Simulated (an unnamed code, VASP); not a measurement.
# Cross-check of MoS2 between VASP and the unnamed code, part 2 of 3

Wanted: the spread between two codes on one cell, functional and k mesh. The cell is taken from a series of runs on this material, whose earlier steps may have relaxed, scaled, displaced or heated it; both programs get it as it stands.

VASP 6.6.1 and the unnamed code.

So far: Set-up; the unnamed code: zone-centre phonons, PBEsol, pair 1.

## Step 3: VASP: zone-centre phonons, PBEsol, pair 1

Level of this step: PBEsol, no spin polarisation; plane waves and PAW (Mo_sv, S) (VASP).

The same cell, functional, mesh and smearing now go to VASP, with its own data sets.

Lines of VASP's logs that name or quote its potential files are left out.

Contents of INCAR:

```
SYSTEM = MoS2
PREC = Accurate
ENCUT = 500
EDIFF = 1E-08
NELM = 120
ISMEAR = 1
SIGMA = 0.2
LREAL = .FALSE.
ALGO = Normal
GGA = PS
NBANDS = 19
LASPH = .TRUE.
LORBIT = 11
LWAVE = .FALSE.
LCHARG = .FALSE.
ISIF = 2
LDIPOL = .TRUE.
IDIPOL = 3
DIPOL = 0.5 0.5 0.339
LVHAR = .TRUE.
IBRION = 8
GGA_COMPAT = .FALSE.
NELMDL = -8
KPAR = 2
```

Contents of POSCAR:

```
MoS2
1.0
    3.1120395930      0.0000000000      0.0000000000
   -1.5560197965      2.6681542917      0.0000000000
    0.0000000000      0.0000000000     29.5040000000
Mo S
1 2
Direct
    0.0000000000      0.0000000000      0.3389370933
    0.3344962006      0.6689924012      0.3936665112
    0.6655037994      0.3310075988      0.2842076754
```

Contents of KPOINTS:

```
Automatic mesh
0
Gamma
15 15 1
0 0 0
```

PAW data sets: Mo_sv and S (PBE family, release 64).

Run with:

```bash
> mpirun -np 2 vasp_std
```

Numbers of over 12 decimals in the logs are rounded to 6 here.

Log:

```text
[banner, memory and clock lines left out]
running    2 mpi-ranks, on    1 nodes
 distrk:  each k-point on    1 cores,    2 groups
 distr:  one band on    1 cores,    1 groups

 POSCAR found type information on POSCAR MoS
 POSCAR found :  2 types and       3 ions
|                                                                             |
|               ----> ADVICE to this user running VASP <----                  |
|                                                                             |
|     You enforced a specific xc type in the INCAR file but a different       |
|     [... a line on the potential file left out ...]
|     I HOPE YOU KNOW WHAT YOU ARE DOING!                                     |
|                                                                             |

 LDA part: xc-table for (Slater+PW92), standard interpolation
 POSCAR, INCAR and KPOINTS ok, starting setup
 FFT: planning ... GRIDC
 FFT: planning ... GRID_SOFT
 FFT: planning ... GRID
 WAVECAR not read
 entering main loop
       N       E                     dE             d eps       ncg     rms          rms(c)
DAV:   1     0.147719301458E+03    0.14772E+03   -0.12865E+04  3440   0.101E+03
DAV:   2    -0.114599329908E+02   -0.15918E+03   -0.15607E+03  3438   0.217E+02
DAV:   3    -0.238867563012E+02   -0.12427E+02   -0.12311E+02  3294   0.557E+01
DAV:   4    -0.240518169678E+02   -0.16506E+00   -0.16301E+00  3312   0.709E+00
DAV:   5    -0.240552570716E+02   -0.34401E-02   -0.34348E-02  3265   0.983E-01
DAV:   6    -0.240553811036E+02   -0.12403E-03   -0.12403E-03  3350   0.171E-01
DAV:   7    -0.240553873032E+02   -0.61996E-05   -0.61996E-05  3320   0.338E-02
DAV:   8    -0.240553876156E+02   -0.31237E-06   -0.31252E-06  3401   0.708E-03    0.252E+01
DAV:   9    -0.231560813683E+02    0.89931E+00   -0.14268E+01  2547   0.212E+01    0.951E+00
DAV:  10    -0.230925919701E+02    0.63489E-01   -0.11801E+01  2565   0.176E+01    0.725E+00
DAV:  11    -0.225673741159E+02    0.52522E+00   -0.29098E+00  2554   0.901E+00    0.177E+00
DAV:  12    -0.225736544811E+02   -0.62804E-02   -0.89723E-02  2924   0.180E+00    0.994E-01
DAV:  13    -0.225657140764E+02    0.79404E-02   -0.42133E-02  2741   0.117E+00    0.182E-01
DAV:  14    -0.225654626709E+02    0.25141E-03   -0.14472E-03  3000   0.237E-01    0.695E-02
[...]
DAV:  23    -0.225658361906E+02   -0.11417E-04   -0.42288E-07  2791   0.213E-03    0.247E-04
DAV:  24    -0.225658398055E+02   -0.36149E-05   -0.66334E-08  2920   0.784E-04    0.258E-04
DAV:  25    -0.225658418632E+02   -0.20578E-05   -0.37666E-08  2646   0.649E-04    0.940E-05
DAV:  26    -0.225658425275E+02   -0.66422E-06   -0.62889E-09  2451   0.280E-04    0.498E-05
DAV:  27    -0.225658428068E+02   -0.27929E-06   -0.10559E-09  2064   0.130E-04    0.244E-05
DAV:  28    -0.225658428804E+02   -0.73677E-07    0.31744E-10  1999   0.615E-05    0.107E-05
DAV:  29    -0.225658428962E+02   -0.15745E-07    0.54785E-10  1766   0.308E-05    0.452E-06
DAV:  30    -0.225658428987E+02   -0.25548E-08    0.61805E-10  1597   0.142E-05
   1 F= -.22565843E+02 E0= -.22565822E+02  d E =-.635853E-04
 Linear response reoptimize wavefunctions to high precision
DAV:   1    -0.225658429004E+02   -0.16762E-08    0.62635E-10  1807   0.102E-05
DAV:   2    -0.225658429004E+02   -0.36380E-10    0.62949E-10  1582   0.333E-06
 Linear response DOF=           6
 Linear response progress:
  Degree of freedom:   1/  6
       N       E                     dE             d eps       ncg     rms          rms(c)
RMM:   1    -0.768413725007E+00   -0.76841E+00    0.35855E+00  2632   0.205E+01
RMM:   2    -0.565017182992E+00    0.20340E+00   -0.27787E-01  3661   0.367E+00    0.136E-01
RMM:   3    -0.564512125156E+00    0.50506E-03   -0.62203E-03  4827   0.507E-01    0.703E-02
RMM:   4    -0.563515175790E+00    0.99695E-03   -0.66987E-04  5349   0.165E-01    0.264E-02
RMM:   5    -0.563318845070E+00    0.19633E-03   -0.10728E-04  5598   0.525E-02    0.692E-03
RMM:   6    -0.563352942658E+00   -0.34098E-04   -0.16213E-05  5176   0.179E-02    0.378E-03
RMM:   7    -0.563369259123E+00   -0.16316E-04   -0.15428E-05  5125   0.807E-03    0.154E-03
[...]
RMM:  18    -0.561463835409E+00   -0.25330E-07    0.21009E-09  5379   0.447E-05    0.895E-07
RMM:  19    -0.561463859051E+00   -0.23642E-07   -0.12853E-08  5250   0.409E-05    0.223E-07
RMM:  20    -0.561463870032E+00   -0.10981E-07    0.35524E-08  4599   0.381E-05    0.139E-07
RMM:  21    -0.561463864629E+00    0.54038E-08    0.87764E-09  3358   0.363E-05    0.175E-07
 first order change of Fermi-energy   0.32569E-02
 force on displaced ion       1 direction 2 :  -0.000  -8.986  -0.172
 Linear response progress:
  Degree of freedom:   3/  6
       N       E                     dE             d eps       ncg     rms          rms(c)
RMM:   1    -0.939685578654E+00   -0.93969E+00    0.42561E+00  3024   0.203E+01
RMM:   2    -0.768615758918E+00    0.17107E+00   -0.29211E-01  4002   0.356E+00    0.612E-01
RMM:   3    -0.747360601089E+00    0.21255E-01   -0.13450E-01  4727   0.129E+00    0.511E-01
RMM:   4    -0.730313836392E+00    0.17047E-01   -0.12365E-02  4367   0.483E-01    0.153E-01
RMM:   5    -0.729985541262E+00    0.32830E-03   -0.24511E-03  5010   0.187E-01    0.104E-01
RMM:   6    -0.730240962324E+00   -0.25542E-03   -0.27616E-04  4715   0.723E-02    0.457E-02
[...]
RMM:  24    -0.730924594155E+00   -0.11950E-06    0.35381E-08  4767   0.354E-05    0.809E-07
RMM:  25    -0.730924656004E+00   -0.61849E-07   -0.76773E-09  4519   0.340E-05    0.485E-07
RMM:  26    -0.730924665315E+00   -0.93115E-08    0.28006E-08  4151   0.318E-05    0.324E-07
 first order change of Fermi-energy   0.24497E+00
 force on displaced ion       1 direction 3 :   0.000  -0.180 -57.504
 Linear response progress:
  Degree of freedom:   4/  6
       N       E                     dE             d eps       ncg     rms          rms(c)
RMM:   1    -0.102837663719E+00   -0.10284E+00   -0.12390E-01 10612   0.174E+00
RMM:   2    -0.897487308310E-01    0.13089E-01   -0.11670E-02  7236   0.550E-01    0.115E-01
RMM:   3    -0.901473253468E-01   -0.39859E-03   -0.52812E-04  7198   0.123E-01    0.642E-02
RMM:   4    -0.904324765075E-01   -0.28515E-03   -0.90438E-05  7399   0.511E-02    0.127E-02
RMM:   5    -0.904123764826E-01    0.20100E-04   -0.39537E-06  7760   0.119E-02    0.566E-03
RMM:   6    -0.903929631886E-01    0.19413E-04   -0.36266E-07  7452   0.429E-03    0.228E-03
RMM:   7    -0.903957790844E-01   -0.28159E-05    0.10753E-07  7134   0.166E-03    0.142E-03
RMM:   8    -0.904030202419E-01   -0.72412E-05   -0.11403E-07  7105   0.112E-03    0.372E-04
RMM:   9    -0.904027442254E-01    0.27602E-06    0.61288E-08  8233   0.296E-04    0.147E-04
RMM:  10    -0.904021021171E-01    0.64211E-06    0.12285E-07  7555   0.104E-04    0.389E-05
RMM:  11    -0.904020504327E-01    0.51684E-07    0.37765E-08  8274   0.591E-05    0.990E-06
RMM:  12    -0.904021379659E-01   -0.87533E-07    0.75029E-08  7950   0.379E-05    0.453E-06
RMM:  13    -0.904021575637E-01   -0.19598E-07    0.14309E-07  7913   0.307E-05    0.150E-06
RMM:  14    -0.904021547386E-01    0.28251E-08    0.10696E-07  7288   0.273E-05    0.451E-07
RMM:  15    -0.904021523943E-01    0.23444E-08    0.10798E-07  5562   0.266E-05    0.203E-07
RMM:  16    -0.904021522314E-01    0.16283E-09    0.10142E-07  4689   0.265E-05    0.126E-07
RMM:  17    -0.904021526519E-01   -0.42046E-09    0.11854E-07  4704   0.264E-05    0.785E-08
 first order change of Fermi-energy  -0.50483E-03
 force on displaced ion       2 direction 1 :  -6.206   0.010  -0.003
 Linear response progress:
  Degree of freedom:   5/  6
       N       E                     dE             d eps       ncg     rms          rms(c)
RMM:   1    -0.102486694346E+00   -0.10249E+00   -0.12592E-01  5975   0.174E+00
RMM:   2    -0.892703217096E-01    0.13216E-01   -0.11850E-02  4054   0.554E-01    0.114E-01
RMM:   3    -0.896719164357E-01   -0.40159E-03   -0.56088E-04  4046   0.125E-01    0.638E-02
[... 12 lines left out ...]
RMM:  16    -0.899283947939E-01    0.78081E-09    0.19172E-07  3293   0.251E-05    0.208E-07
RMM:  17    -0.899283948993E-01   -0.10534E-09    0.19945E-07  3349   0.251E-05    0.162E-07
RMM:  18    -0.899283948985E-01    0.77268E-12    0.17075E-07  3055   0.249E-05    0.764E-08
 first order change of Fermi-energy  -0.16236E-01
 force on displaced ion       2 direction 2 :  -0.000  -6.367  -0.096
 Linear response progress:
  Degree of freedom:   6/  6
       N       E                     dE             d eps       ncg     rms          rms(c)
RMM:   1    -0.224152211238E+00   -0.22415E+00   -0.32877E-01  6324   0.242E+00
RMM:   2    -0.157476649415E+00    0.66676E-01   -0.26574E-02  4139   0.864E-01    0.452E-01
RMM:   3    -0.153809584957E+00    0.36671E-02   -0.27195E-02  4351   0.549E-01    0.359E-01
RMM:   4    -0.150162077241E+00    0.36475E-02   -0.32090E-03  3733   0.236E-01    0.169E-01
RMM:   5    -0.150398091192E+00   -0.23601E-03   -0.33864E-04  3986   0.917E-02    0.658E-02
RMM:   6    -0.150667295076E+00   -0.26920E-03   -0.99076E-05  3884   0.561E-02    0.353E-02
RMM:   7    -0.150650488010E+00    0.16807E-04   -0.27995E-05  3887   0.335E-02    0.136E-02
RMM:   8    -0.150763233529E+00   -0.11275E-03   -0.31633E-06  4278   0.103E-02    0.290E-03
RMM:   9    -0.150786259874E+00   -0.23026E-04    0.10125E-06  4195   0.262E-03    0.220E-03
RMM:  10    -0.150866993813E+00   -0.80734E-04   -0.15356E-06  4045   0.488E-03    0.986E-04
RMM:  11    -0.150886851371E+00   -0.19858E-04    0.15267E-06  4063   0.186E-03    0.801E-04
RMM:  12    -0.150906534431E+00   -0.19683E-04    0.10046E-06  4275   0.212E-03    0.330E-04
RMM:  13    -0.150904757136E+00    0.17773E-05    0.29147E-06  4168   0.554E-04    0.203E-04
RMM:  14    -0.150906206569E+00   -0.14494E-05    0.13252E-06  4555   0.113E-03    0.134E-04
[...]
RMM:  22    -0.150899417564E+00   -0.61970E-07    0.17131E-06  4010   0.434E-05    0.160E-06
RMM:  23    -0.150899498622E+00   -0.81059E-07    0.17766E-06  3840   0.394E-05    0.904E-07
RMM:  24    -0.150899585358E+00   -0.86736E-07    0.17100E-06  3934   0.390E-05    0.566E-07
RMM:  25    -0.150899625911E+00   -0.40553E-07    0.16618E-06  3902   0.381E-05    0.327E-07
RMM:  26    -0.150899637863E+00   -0.11952E-07    0.17781E-06  3374   0.373E-05    0.225E-07
RMM:  27    -0.150899641781E+00   -0.39186E-08    0.17677E-06  3273   0.372E-05    0.255E-07
RMM:  28    -0.150899641387E+00    0.39400E-09    0.17833E-06  2899   0.370E-05    0.121E-07
RMM:  29    -0.150899642883E+00   -0.14954E-08    0.16991E-06  2967   0.370E-05    0.893E-08
 first order change of Fermi-energy  -0.51155E+00
 force on displaced ion       2 direction 3 :   0.000  -0.083  -6.250
 Linear response finished
```

From OUTCAR (step 3):

```text
ion  position               nearest neighbor table
   1  0.000  0.000  0.339-   3 2.41   2 2.41   3 2.41   3 2.41   2 2.41   2 2.41
   2  0.334  0.669  0.394-   1 2.41   1 2.41   1 2.41
   3  0.666  0.331  0.284-   1 2.41   1 2.41   1 2.41

  LATTYP: Found a base centered orthorhombic cell.
 ALAT       =     3.1120395930
 B/A-ratio  =     1.7147302995
 C/A-ratio  =     9.4805991757

 Subroutine GETGRP returns: Found  4 space group operations
 (whereof  2 operations were pure point group operations)

The static configuration has the point symmetry C_1h.
 The point group associated with its full space group is C_2h.

 Found     64 irreducible k-points:

   k-points           NKPTS =     64   k-points in BZ     NKDIM =     64   number of bands    NBANDS=     19

   dimension x,y,z NGX =    24 NGY =   24 NGZ =  216
   dimension x,y,z NGXF=    48 NGYF=   48 NGZF=  432

   ENCUT  =  500.0 eV  36.75 Ry    6.06 a.u.   5.67  5.63 53.79*2*pi/ulx,y,z

   NELECT =      26.0000    total number of electrons

 k-points in reciprocal lattice and weights: Automatic mesh
   0.00000000  0.00000000  0.00000000       0.004
   0.06666667  0.00000000  0.00000000       0.018
   0.13333333  0.00000000  0.00000000       0.018
   0.20000000  0.00000000  0.00000000       0.018
   0.26666667  0.00000000  0.00000000       0.018
   0.33333333 -0.00000000  0.00000000       0.018
   0.40000000  0.00000000  0.00000000       0.018
   0.46666667  0.00000000  0.00000000       0.018
   0.00000000  0.06666667  0.00000000       0.009
[...]
0.00000000  0.46666667  0.00000000       0.009
   0.06666667  0.46666667  0.00000000       0.009

 dipolmoment           0.000000      0.000000     -0.000000 electrons x Angstroem

 average (electrostatic) potential at core
       1 -84.4720       2 -94.4763       3 -94.4763

  Total       -0.0595732      0.5848064     -0.0138180      0.0000000     -0.0001309      0.0000000
  in kB       -0.3896052      3.8245976     -0.0903688      0.0000000     -0.0008562      0.0000000
  external PRESSURE =       1.1148745 kB  Pullay stress =       0.0000000 kB

  energy-cutoff  :      500.00
  volume of cell :      244.98
      direct lattice vectors                 reciprocal lattice vectors
     3.112039593  0.000000000  0.000000000     0.321332673  0.187395460  0.000000000
    -1.556019796  2.668154292  0.000000000     0.000000000  0.374790919  0.000000000
     0.000000000  0.000000000 29.504000000     0.000000000  0.000000000  0.033893709

 POSITION                                       TOTAL-FORCE (eV/Angst)
 -----------------------------------------------------------------------------------
      0.00000      0.00000     10.00000         0.000000      0.000000      0.000000
      0.00000      1.78497     11.61474        -0.000000      0.000007      0.003063
      1.55602      0.88318      8.38526        -0.000000     -0.000007     -0.003063
 -----------------------------------------------------------------------------------
    total drift:                               -0.000000     -0.000000     -0.000002

 Eigenvectors and eigenvalues of the dynamical matrix
 ----------------------------------------------------

   1 f  =   13.295707 THz    83.539388 2PiTHz  443.497033 cm-1    54.986599 meV
             X         Y         Z           dx          dy          dz
      0.000000  0.000000 10.000000     0.000000    0.005070    0.933029
      0.000000  1.784975 11.614737     0.000000   -0.004421   -0.254353
      1.556020  0.883179  8.385263    -0.000000   -0.004421   -0.254353

   2 f  =   11.057871 THz    69.478651 2PiTHz  368.850867 cm-1    45.731658 meV
             X         Y         Z           dx          dy          dz
      0.000000  0.000000 10.000000     0.000000    0.000000   -0.000000
      0.000000  1.784975 11.614737     0.000000   -0.008559   -0.707055
      1.556020  0.883179  8.385263    -0.000000    0.008559    0.707055

   3 f  =    7.928813 THz    49.818198 2PiTHz  264.476717 cm-1    32.790919 meV
             X         Y         Z           dx          dy          dz
      0.000000  0.000000 10.000000     0.000000   -0.000000   -0.000000
      0.000000  1.784975 11.614737     0.000000    0.707055   -0.008559
      1.556020  0.883179  8.385263    -0.000000   -0.707055    0.008559

   4 f  =    7.890430 THz    49.577031 2PiTHz  263.196398 cm-1    32.632180 meV
             X         Y         Z           dx          dy          dz
      0.000000  0.000000 10.000000     0.000000    0.000000   -0.000000
      0.000000  1.784975 11.614737     0.707107   -0.000000    0.000000
      1.556020  0.883179  8.385263    -0.707107    0.000000   -0.000000

   5 f  =    7.553951 THz    47.462876 2PiTHz  251.972696 cm-1    31.240619 meV
             X         Y         Z           dx          dy          dz
      0.000000  0.000000 10.000000    -0.000000   -0.633330    0.009137
      0.000000  1.784975 11.614737     0.000000    0.547178    0.000935
      1.556020  0.883179  8.385263    -0.000000    0.547178    0.000935

   6 f  =    7.353877 THz    46.205771 2PiTHz  245.298926 cm-1    30.413177 meV
             X         Y         Z           dx          dy          dz
      0.000000  0.000000 10.000000     0.633899   -0.000000   -0.000000
      0.000000  1.784975 11.614737    -0.546887   -0.000000    0.000000
      1.556020  0.883179  8.385263    -0.546887    0.000000   -0.000000

   7 f/i=    0.003822 THz     0.024016 2PiTHz    0.127499 cm-1     0.015808 meV
             X         Y         Z           dx          dy          dz
      0.000000  0.000000 10.000000    -0.000000   -0.773860   -0.000057
      0.000000  1.784975 11.614737    -0.000000   -0.447851   -0.000033
      1.556020  0.883179  8.385263    -0.000000   -0.447851   -0.000033

   8 f/i=    0.008878 THz     0.055780 2PiTHz    0.296127 cm-1     0.036715 meV
             X         Y         Z           dx          dy          dz
      0.000000  0.000000 10.000000     0.773416   -0.000000   -0.000000
      0.000000  1.784975 11.614737     0.448234   -0.000000   -0.000000
      1.556020  0.883179  8.385263     0.448234   -0.000000   -0.000000

   9 f/i=    7.567957 THz    47.550875 2PiTHz  252.439866 cm-1    31.298540 meV
             X         Y         Z           dx          dy          dz
      0.000000  0.000000 10.000000    -0.000000    0.002813    0.359684
      0.000000  1.784975 11.614737    -0.000000   -0.002502    0.659775
      1.556020  0.883179  8.385263    -0.000000   -0.002502    0.659775

 ELASTIC MODULI CONTR FROM IONIC RELAXATION (kBar)
 Direction    XX          YY          ZZ          XY          YZ          ZX
 --------------------------------------------------------------------------------
 XX        -196.7722   -111.5147   -300.5587     -0.0000    105.9321      0.0000
 YY        -111.5147   -186.0910   -290.9545     -0.0000   -108.1382      0.0000
 ZZ        -300.5587   -290.9545   -577.4794     -0.0000     -3.2582      0.0000
 XY          -0.0000     -0.0000     -0.0000    -43.5148      0.0000    102.8418
 YZ         105.9321   -108.1382     -3.2582      0.0000   -287.1611     -0.0000
 ZX           0.0000      0.0000      0.0000    102.8418     -0.0000   -243.0534
 --------------------------------------------------------------------------------

 vacuum level on the upper side and lower side of the slab         2.783         2.783
```

This run has no spin polarisation, so a moment on Mo, if there is one, isn't seen. Energies printed during the response cycles are not total energies of the cell. The PAW data sets were made with PBE, which is usual practice but a small mismatch for other functionals.

## Step 4: Differences

Known differences besides the potentials themselves: the unnamed code cuts the interaction across the vacuum, VASP repeats the sheet with a dipole correction (LDIPOL); the cutoff is 420 eV in the unnamed code and 500 eV in VASP; the unnamed code makes its cores anew for this functional, VASP keeps those of its PBE data sets. Total energies have different zeros and are not compared.

Both answers:

```
                              quantity  unnamed   VASP  difference
frequency 1 of the sorted lists (cm⁻¹)     0.0  -252.4      +252.4
```

That frequency is where the two lists differ most. Here are all the zone-centre modes by rising frequency (cm⁻¹; imaginary ones negative). Three are rigid translations and should lie at zero:

| program | modes |
| --- | --- |
| unnamed code | 0.0, 0.0, 0.0, 245.4, 252.1, 263.6, 264.7, 369.2, 400.8 |
| VASP | -252.4, -0.3, -0.1, 245.3, 252.0, 263.2, 264.5, 368.9, 443.5 |

Not compared: the zone-centre modes one by one (VASP has an acoustic mode far from zero). Where the cell holds vacuum, a pressure given here is an average over it and none of the material.

## Going back: the dipole correction in a response run

The input of VASP's phonon run in step 3 combines linear response (IBRION = 8) with the dipole correction (LDIPOL). VASP doesn't warn of that, but in this version the combination can spoil the modes that move atoms along the normal. The modes show it: a free slab can be moved in any direction at no cost, so three of them must be zero, yet only two lie within 10 cm⁻¹ of zero.

The rerun leaves the dipole correction out. Changes to INCAR:

```diff
-LDIPOL = .TRUE.
-IDIPOL = 3
-DIPOL = 0.5 0.5 0.339
-LVHAR = .TRUE.
-KPAR = 2
+KPAR = 8
```

KPAR shares the k points among the ranks. The runs of the test:

| run | LDIPOL |
| --- | --- |
| first run | on |
| rerun | off |
| finite displacements | on |

The modes in cm⁻¹, with imaginary ones negative and each column sorted, so that a row need not be the same vibration throughout:

| no. | first run | rerun | finite displacements | unnamed code, unchanged |
| --- | --- | --- | --- | --- |
| 1 | -252.4 | -0.3 | -0.1 | 0.0 |
| 2 | -0.3 | -0.1 | -0.1 | 0.0 |
| 3 | -0.1 | -0.1 | -0.1 | 0.0 |
| 4 | 245.3 | 245.3 | 245.1 | 245.4 |
| 5 | 252.0 | 252.0 | 251.9 | 252.1 |
| 6 | 263.2 | 263.2 | 263.1 | 263.6 |
| 7 | 264.5 | 264.5 | 264.4 | 264.7 |
| 8 | 368.9 | 368.5 | 368.7 | 369.2 |
| 9 | 443.5 | 401.0 | 400.8 | 400.8 |

Finite displacements (IBRION = 6) are an independent check, and do work with the dipole correction. Row by row, the rerun and that check differ by at most 0.3 cm⁻¹. The first run was on 2 MPI ranks of Intel Xeon Platinum 8488C (Sapphire Rapids), shared host. The new runs used another build of VASP 6.6.1, on 8 MPI ranks of AMD EPYC (Zen 4) in a virtual machine, shared host.

Row by row, the first run and the rerun differ most at no. 1 (-252.4 against -0.3 cm⁻¹) and no. 9 (443.5 against 401.0 cm⁻¹). Row by row, the rerun and the unnamed code differ by at most 0.8 cm⁻¹. These values supersede the first ones. Other numbers and conclusions above still rest on the first settings, and may be off too.

(Part 2 of 3 ends here.)

[Lines on the potential files, build, host, timing and source positions are cut from VASP's logs without a mark.]

[Logs are printed without paths, hosts, clocks, repeated set-up lines and the standing remarks that a program may print on its own settings, such as how far it seeks lower states.]

[Hosts, paths, dates, database ids (printed as entryN), source tags and the programs' standing remarks are cut or masked in the printed files.]

[VASP runs that did not converge can be left out without a line of their own.]
